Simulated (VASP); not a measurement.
# FeP: structure and properties in VASP, part 4 of 4

What structure and properties does rev-vdW-DF2 + U give FeP, and how near are they to the measured ones? The start is a cell from a database of measured crystal structures.

VASP 6.6.1; rev-vdW-DF2, DFT+U (Fe d 3 eV), spin-polarised from a ferromagnetic start; plane waves and PAW (Fe, P).

Still holding for the runs below: The magnetic state follows from one typed start and may not be the lowest. Experiment finds antiferromagnetic order in this phase (below 120 K, arxiv:2003.10968), so this ferromagnetic run describes another state. The k-mesh is coarse for a metal.

So far. Step 2 (Relaxing cell and atoms (rev-vdW-DF2 + U)): It ends with a largest force of 0.010 eV/Å and a pressure of 0.06 GPa. The volume lies -4.3 % from that of the database's start, which holds the thermal and zero-point expansion of its experiment. Step 3 (Second relaxation): It ends with a largest force of 0.010 eV/Å and a pressure of 0.04 GPa. The volume moved by under 0.01 %: the run met its threshold at the first step. The relaxed cell has a, b, c = 5.160, 3.025, 5.700 Å (conventional setting).

**4. Single point with fields (rev-vdW-DF2 + U)**

The relaxed cell gets a fresh self-consistent run, on a basis set for its own volume, to fix the density and to check the remaining stress.

File INCAR:

```
SYSTEM = FeP
PREC = Accurate
ENCUT = 400
EDIFF = 1E-06
NELM = 100
ISMEAR = 0
SIGMA = 0.05
LREAL = .FALSE.
ALGO = Normal
GGA = MK
AGGAC = 0
LUSE_VDW = .TRUE.
PARAM1 = 0.1234
PARAM2 = 0.711357
ZAB_VDW = -1.8867
LASPH = .TRUE.
NBANDS = 45
ISPIN = 2
MAGMOM = 3 3 3 3 0 0 0 0
LDAU = .TRUE.
LDAUTYPE = 2
LDAUL = 2 -1
LDAUU = 3 0
LDAUJ = 0 0
LDAUPRINT = 1
LMAXMIX = 4
LORBIT = 11
LWAVE = .FALSE.
LCHARG = .TRUE.
ISIF = 2
LELF = .TRUE.
LVHAR = .TRUE.
```

File POSCAR:

```
FeP
1.0
    5.1598368185      0.0000000000      0.0000000000
    0.0000000000      3.0254275976      0.0000000000
    0.0000000000      0.0000000000      5.6999548641
Fe P
4 4
Direct
    0.9988098479      0.7500000000      0.2005749968
    0.0011901521      0.2500000000      0.7994250032
    0.5011901521      0.2500000000      0.7005749968
    0.4988098479      0.7500000000      0.2994250032
    0.8091848801      0.7500000000      0.5678822082
    0.1908151199      0.2500000000      0.4321177918
    0.6908151199      0.2500000000      0.0678822082
    0.3091848801      0.7500000000      0.9321177918
```

File KPOINTS:

```
Automatic mesh
0
Gamma
4 6 4
0 0 0
```

Potentials, in the order of the species: Fe and P (PBE family, release 64).

Started as:

```console
> mpirun -np 4 vasp_std
```

The log of the run:

```text
[banner, memory and clock lines left out]
running    4 mpi-ranks, on    1 nodes
[...]
[... a notice as in an earlier step ...]

 [... a notice as in an earlier step ...]

 LDA part: xc-table for (Slater+PW92), standard interpolation
|                                                                             |
|           W    W    AA    RRRRR   N    N  II  N    N   GGGG   !!!           |
|           W    W   A  A   R    R  NN   N  II  NN   N  G    G  !!!           |
|           W    W  A    A  R    R  N N  N  II  N N  N  G       !!!           |
|           W WW W  AAAAAA  RRRRR   N  N N  II  N  N N  G  GGG   !            |
|           WW  WW  A    A  R   R   N   NN  II  N   NN  G    G                |
|           W    W  A    A  R    R  N    N  II  N    N   GGGG   !!!           |
|                                                                             |
|     The number of bands has been changed from the values supplied in [...]  |
|     The orbitals not found in the WAVECAR file will be initialized with     |
|     random numbers, which is usually adequate. For correlated               |
|     calculations, however, you should redo the groundstate calculation.     |
|     I found NBANDS = 45. Now, NBANDS = 48.                                  |
|                                                                             |

 POSCAR, INCAR and KPOINTS ok, starting setup
[...]
entering main loop
       N       E                     dE             d eps       ncg     rms          rms(c)
DAV:   1     0.394015045485E+03    0.39402E+03   -0.17358E+04  6912   0.101E+03
DAV:   2    -0.293956670895E+00   -0.39431E+03   -0.36310E+03  7008   0.276E+02
DAV:   3    -0.368260882982E+02   -0.36532E+02   -0.34086E+02  7968   0.963E+01
DAV:   4    -0.381813217854E+02   -0.13552E+01   -0.13424E+01  8680   0.185E+01
[...]
DAV:  98    -0.344502977078E+02    0.20508E-03   -0.25277E-05 10280   0.476E-02    0.846E-01
DAV:  99    -0.344501162048E+02    0.18150E-03   -0.92177E-06  7640   0.235E-02    0.834E-01
DAV: 100    -0.344480071819E+02    0.21090E-02   -0.13132E-04 11192   0.134E-01
|                                                                             |
|           W    W    AA    RRRRR   N    N  II  N    N   GGGG   !!!           |
|           W    W   A  A   R    R  NN   N  II  NN   N  G    G  !!!           |
|           W    W  A    A  R    R  N N  N  II  N N  N  G       !!!           |
|           W WW W  AAAAAA  RRRRR   N  N N  II  N  N N  G  GGG   !            |
|           WW  WW  A    A  R   R   N   NN  II  N   NN  G    G                |
|           W    W  A    A  R    R  N    N  II  N    N   GGGG   !!!           |
|                                                                             |
|     The electronic self-consistency was not achieved in the given           |
|     number of steps (NELM). The forces and other quantities evaluated       |
|     might not be reliable so examine the results carefully. If you find     |
|     spurious results, we suggest increasing NELM, if you were close to      |
|     convergence or switching to a different ALGO or adjusting the           |
|     density mixing parameters otherwise.                                    |
|                                                                             |

   1 F= -.34448007E+02 E0= -.34443706E+02  d E =-.860330E-02  mag=     3.6322
```

The job ended after 7.9 min (4 MPI ranks of AMD EPYC 7R43, shared host; peak memory 0.96 GiB).

From OUTCAR (step 4):

```text
atom =   1  type =  1  l = 2

 onsite density matrix

spin component  1

  0.7764 -0.0667  0.0000 -0.0000 -0.0000
 -0.0667  0.7285  0.0000 -0.0000  0.0000
  0.0000  0.0000  0.7953  0.0557  0.0431
 -0.0000 -0.0000  0.0557  0.7583  0.0422
 -0.0000  0.0000  0.0431  0.0422  0.8420

spin component  2

  0.7533 -0.0619 -0.0000 -0.0000 -0.0000
 -0.0619  0.6166 -0.0000 -0.0000 -0.0000
 -0.0000 -0.0000  0.5472 -0.0623 -0.0990
 -0.0000 -0.0000 -0.0623  0.6021 -0.0376
 -0.0000 -0.0000 -0.0990 -0.0376  0.3253

 occupancies and eigenvectors

  o =  0.2772  v =  0.0000  0.0000  0.0000  0.0000  0.0000 -0.0000 -0.0000 -0.3745 -0.1771 -0.9101      0.0000  0.0000  0.0000  0.0000  0.0000  0.0000  0.0000  0.0000  0.0000  0.0000
  o =  0.5525  v =  0.0000  0.0000  0.0000  0.0000  0.0000  0.0000 -0.0000 -0.7066 -0.5811  0.4038      0.0000  0.0000  0.0000  0.0000  0.0000  0.0000  0.0000  0.0000  0.0000  0.0000
  o =  0.5927  v =  0.0000  0.0000  0.0000  0.0000  0.0000  0.3599  0.9330 -0.0000  0.0000 -0.0000      0.0000  0.0000  0.0000  0.0000  0.0000  0.0000  0.0000  0.0000  0.0000  0.0000
  o =  0.6448  v =  0.0000  0.0000  0.0000  0.0000  0.0000  0.0000  0.0000  0.6004 -0.7943 -0.0926      0.0000  0.0000  0.0000  0.0000  0.0000  0.0000  0.0000  0.0000  0.0000  0.0000
  o =  0.6815  v =  0.5754  0.8179 -0.0000  0.0000  0.0000  0.0000  0.0000  0.0000  0.0000  0.0000      0.0000  0.0000  0.0000  0.0000  0.0000  0.0000  0.0000  0.0000  0.0000  0.0000
  o =  0.7173  v = -0.0000 -0.0000 -0.5431  0.8343 -0.0946  0.0000  0.0000  0.0000  0.0000  0.0000      0.0000  0.0000  0.0000  0.0000  0.0000  0.0000  0.0000  0.0000  0.0000  0.0000
  o =  0.7771  v =  0.0000  0.0000  0.0000  0.0000  0.0000 -0.9330  0.3599 -0.0000 -0.0000  0.0000      0.0000  0.0000  0.0000  0.0000  0.0000  0.0000  0.0000  0.0000  0.0000  0.0000
  o =  0.7797  v =  0.0000 -0.0000 -0.6473 -0.3443  0.6801  0.0000  0.0000  0.0000  0.0000  0.0000      0.0000  0.0000  0.0000  0.0000  0.0000  0.0000  0.0000  0.0000  0.0000  0.0000
  o =  0.8233  v = -0.8179  0.5754 -0.0000 -0.0000  0.0000  0.0000  0.0000  0.0000  0.0000  0.0000      0.0000  0.0000  0.0000  0.0000  0.0000  0.0000  0.0000  0.0000  0.0000  0.0000
  o =  0.8987  v =  0.0000 -0.0000 -0.5348 -0.4306 -0.7270  0.0000  0.0000  0.0000  0.0000  0.0000      0.0000  0.0000  0.0000  0.0000  0.0000  0.0000  0.0000  0.0000  0.0000  0.0000

atom =   2  type =  1  l = 2

 onsite density matrix

spin component  1

  0.7764 -0.0667  0.0000 -0.0000  0.0000
 -0.0667  0.7285  0.0000 -0.0000  0.0000
  0.0000  0.0000  0.7953  0.0557  0.0431
 -0.0000 -0.0000  0.0557  0.7583  0.0422
  0.0000  0.0000  0.0431  0.0422  0.8420

spin component  2

  0.7533 -0.0619 -0.0000 -0.0000  0.0000
 -0.0619  0.6166 -0.0000 -0.0000 -0.0000
 -0.0000 -0.0000  0.5472 -0.0623 -0.0990
 -0.0000 -0.0000 -0.0623  0.6021 -0.0376
  0.0000 -0.0000 -0.0990 -0.0376  0.3253

[...]
o =  0.8233  v = -0.8179 -0.5754  0.0000 -0.0000 -0.0000  0.0000  0.0000  0.0000  0.0000  0.0000      0.0000  0.0000  0.0000  0.0000  0.0000  0.0000  0.0000  0.0000  0.0000  0.0000
  o =  0.8987  v =  0.0000  0.0000 -0.5348  0.4306 -0.7270  0.0000  0.0000  0.0000  0.0000  0.0000      0.0000  0.0000  0.0000  0.0000  0.0000  0.0000  0.0000  0.0000  0.0000  0.0000

 spin component 1
 k-point     1 :       0.0000    0.0000    0.0000
  band No.  band energies     occupation
    ...
     24       8.0724      1.00000
     25       8.3782      1.00000
     26       8.5886      1.00000
     27       8.7827      1.00000
     28       9.1104      1.00000
     29      10.5040      0.00000
     30      10.8484      0.00000
     31      12.5974      0.00000
     32      12.8515      0.00000
     33      12.9284      0.00000
    ...

 k-point     2 :       0.2500    0.0000    0.0000
  band No.  band energies     occupation
    ...
     23       7.8822      1.00000
     24       8.1173      1.00000
     25       8.3387      1.00000
     26       8.4358      1.00000
     27       9.2789      1.00000
     28       9.7383      0.22029
     29      11.1915      0.00000
     30      11.3779      0.00000
     31      11.5607      0.00000
     32      12.5905      0.00000
    ...

Total vdW correction in eV:      6.3028174

  Total        2.4862081      1.8471051      0.0567299     -0.0000000      0.0000000      0.0000000
  in kB       44.7665793     33.2589114      1.0214763     -0.0000000      0.0000000      0.0000000
  external PRESSURE =      26.3489890 kB  Pullay stress =       0.0000000 kB

 POSITION                                       TOTAL-FORCE (eV/Angst)
 -----------------------------------------------------------------------------------
      5.15370      2.26907      1.14327         0.115459     -0.000000     -0.569955
      0.00614      0.75636      4.55669        -0.115459      0.000000      0.569955
      2.58606      0.75636      3.99325        -0.115459      0.000000     -0.569955
      2.57378      2.26907      1.70671         0.115459      0.000000      0.569955
      4.17526      2.26907      3.23690        -0.176464     -0.000000     -0.031087
      0.98457      0.75636      2.46305         0.176464     -0.000000      0.031087
      3.56449      0.75636      0.38693         0.176464     -0.000000     -0.031087
      1.59534      2.26907      5.31303        -0.176464     -0.000000      0.031087
 -----------------------------------------------------------------------------------
    total drift:                                0.000000     -0.000000     -0.000000

  FREE ENERGIE OF THE ION-ELECTRON SYSTEM (eV)
  ---------------------------------------------------
  free  energy   TOTEN  =       -34.4480071819 eV

  energy  without entropy=      -34.4394038816  energy(sigma->0) =      -34.44370553

Total vdW correction in eV:      6.3038256

 magnetization (x)
# of ion       s       p       d       tot
------------------------------------------
    1        0.003  -0.010   1.015   1.007
    2        0.003  -0.010   1.015   1.007
    3        0.003  -0.010   1.015   1.007
    4        0.003  -0.010   1.015   1.007
    5       -0.007  -0.053   0.000  -0.059
    6       -0.007  -0.053   0.000  -0.059
    7       -0.007  -0.053   0.000  -0.059
    8       -0.007  -0.053   0.000  -0.059
--------------------------------------------------
tot         -0.014  -0.251   4.058   3.793

[... 8 parts as in an earlier step ...]

[... 16 further parts left out ...]
[key lines of the parts left out:]
E-fermi :   9.7110
```

The electronic loop ended without reaching EDIFF, so its numbers are not used.

At the end rms(c) stands at 8e-02, with no steady fall over the second half of the cycles shown.

**5. Summary of results**

* relaxed volume: 11.12 Å³/atom
* relaxed conventional cell a, b, c: 5.160, 3.025, 5.700 Å
* space group after relaxing, within 0.02 Å: Pnma (No. 62)

What this shows: With rev-vdW-DF2 + U, FeP relaxes to 11.12 Å³/atom in space group Pnma. Against the listed cell the volume lies -4.3 % (a -0.5 %, b -2.2 %, c -1.6 %). Not obtained: single point with fields (rev-vdW-DF2 + U), because the run did not converge. The k-sampling is coarse for a metal, so the Fermi level, moments, pressures and the shape of the cell carry errors. Only the typed magnetic starts were tried, so the magnetic ground state may differ and with it the other results. Only ferromagnetic starts were used, while the crystal orders antiferromagnetically, so what depends on the order belongs to another state. In such a metal, moments, volume and the states at the Fermi level hinge on the chosen U. No search among competing phases was made, and a listed structure need not be the one stable at ambient conditions. All values are for a static lattice at zero temperature.

Calculation against experiment:

| quantity | measured | rev-vdW-DF2, DFT+U |
| --- | --- | --- |
| lattice constant a (Å) | 5.197 | 5.160 (-0.7 %) |
| lattice constant b (Å) | 3.099 | 3.025 (-2.4 %) |
| lattice constant c (Å) | 5.794 | 5.700 (-1.6 %) |

Measured values from arxiv:2201.10358 (2022).

How well it matches: The lattice constant a is off by -0.7 %. The lattice constant b is off by -2.4 %. The lattice constant c is off by -1.6 %. The runs are ferromagnetic and the sample is antiferromagnetic, so the match is not graded. Zero-point motion and thermal expansion (measured at up to 300 K) are not in the computed lattice constants.

**Going back to the run that failed**

The run in step 4 didn't reach self-consistency in the 100 steps that NELM allowed. Late in its longest cycle it stood at:

```text
DAV:  98    -0.344502977078E+02    0.20508E-03   -0.25277E-05 10280   0.476E-02    0.846E-01
DAV:  99    -0.344501162048E+02    0.18150E-03   -0.92177E-06  7640   0.235E-02    0.834E-01
DAV: 100    -0.344480071819E+02    0.21090E-02   -0.13132E-04 11192   0.134E-01
```

VASP says so:

```text
 -----------------------------------------------------------------------------
|                                                                             |
|           W    W    AA    RRRRR   N    N  II  N    N   GGGG   !!!           |
|           W    W   A  A   R    R  NN   N  II  NN   N  G    G  !!!           |
|           W    W  A    A  R    R  N N  N  II  N N  N  G       !!!           |
|           W WW W  AAAAAA  RRRRR   N  N N  II  N  N N  G  GGG   !            |
|           WW  WW  A    A  R   R   N   NN  II  N   NN  G    G                |
|           W    W  A    A  R    R  N    N  II  N    N   GGGG   !!!           |
|                                                                             |
|     The electronic self-consistency was not achieved in the given           |
|     number of steps (NELM). The forces and other quantities evaluated       |
|     might not be reliable so examine the results carefully. If you find     |
|     spurious results, we suggest increasing NELM, if you were close to      |
|     convergence or switching to a different ALGO or adjusting the           |
|     density mixing parameters otherwise.                                    |
|                                                                             |
 -----------------------------------------------------------------------------
```

The first run and the new tries:

| run | outcome | wall time |
| --- | --- | --- |
| first run | not converged after 100 cycles | 7.9 min |
| the same settings | not converged after 100 cycles | 9.7 min |
| more electronic steps | not converged after 400 cycles | 34 min |
| gentler mixing of the density and more electronic steps | not converged after 400 cycles | 31 min |
| direct minimisation of the orbitals in place of density mixing and more electronic steps | converged after 54 cycles | 4 min |

The first run was on 4 MPI ranks of AMD EPYC 7R43 (Zen 3), shared host. The new runs used another build of VASP 6.6.1, on 8 MPI ranks of AMD EPYC (Zen 4) in a virtual machine, shared host. The input that worked differs from the first in these lines:

```diff
-NELM = 100
+NELM = 400
-ALGO = Normal
+ALGO = All
+ISEARCH = 1
```

Started by `mpirun -np 8 vasp_std`, it ends with:

```text
CGA:  54    -0.346462139207E+02   -0.63413E-06   -0.57193E-06  1728   0.119E-05  -0.474E-06
 gam= 0.292 g(H,U,f)=  0.885E-06 0.247E-06 0.564E-07 ort(H,U,f) =-0.707E-06-0.410E-07 0.274E-06
 gam= 0.292 trial= 0.563  step=  1.0189 mean=  0.5630
 final diagonalization occupied
   1 F= -.34646214E+02 E0= -.34645196E+02  d E =-.203679E-02  mag=     2.0312
```

Among its results: energy -34.6452 eV; no gap; pressure -0.04 GPa; moment of the cell 2.031 μB. The atoms that started with a large moment end with +0.59, +0.59, +0.59 and +0.59 μB. A cycle that is hard to converge can have several self-consistent states close together, and this doesn't show that it found the lowest.

[Lines on the potential files, build, host, timing and source positions are cut from VASP's logs without a mark.]

[Logs are printed without paths, hosts, clocks, repeated set-up lines and the standing remarks that a program may print on its own settings, such as how far it seeks lower states.]

[Hosts, paths, dates, database ids (printed as entryN), source tags and the programs' standing remarks are cut or masked in the printed files.]

[In band tables of VASP the shares of atoms and orbitals are scaled to a sum of 1 inside the atoms' spheres.]
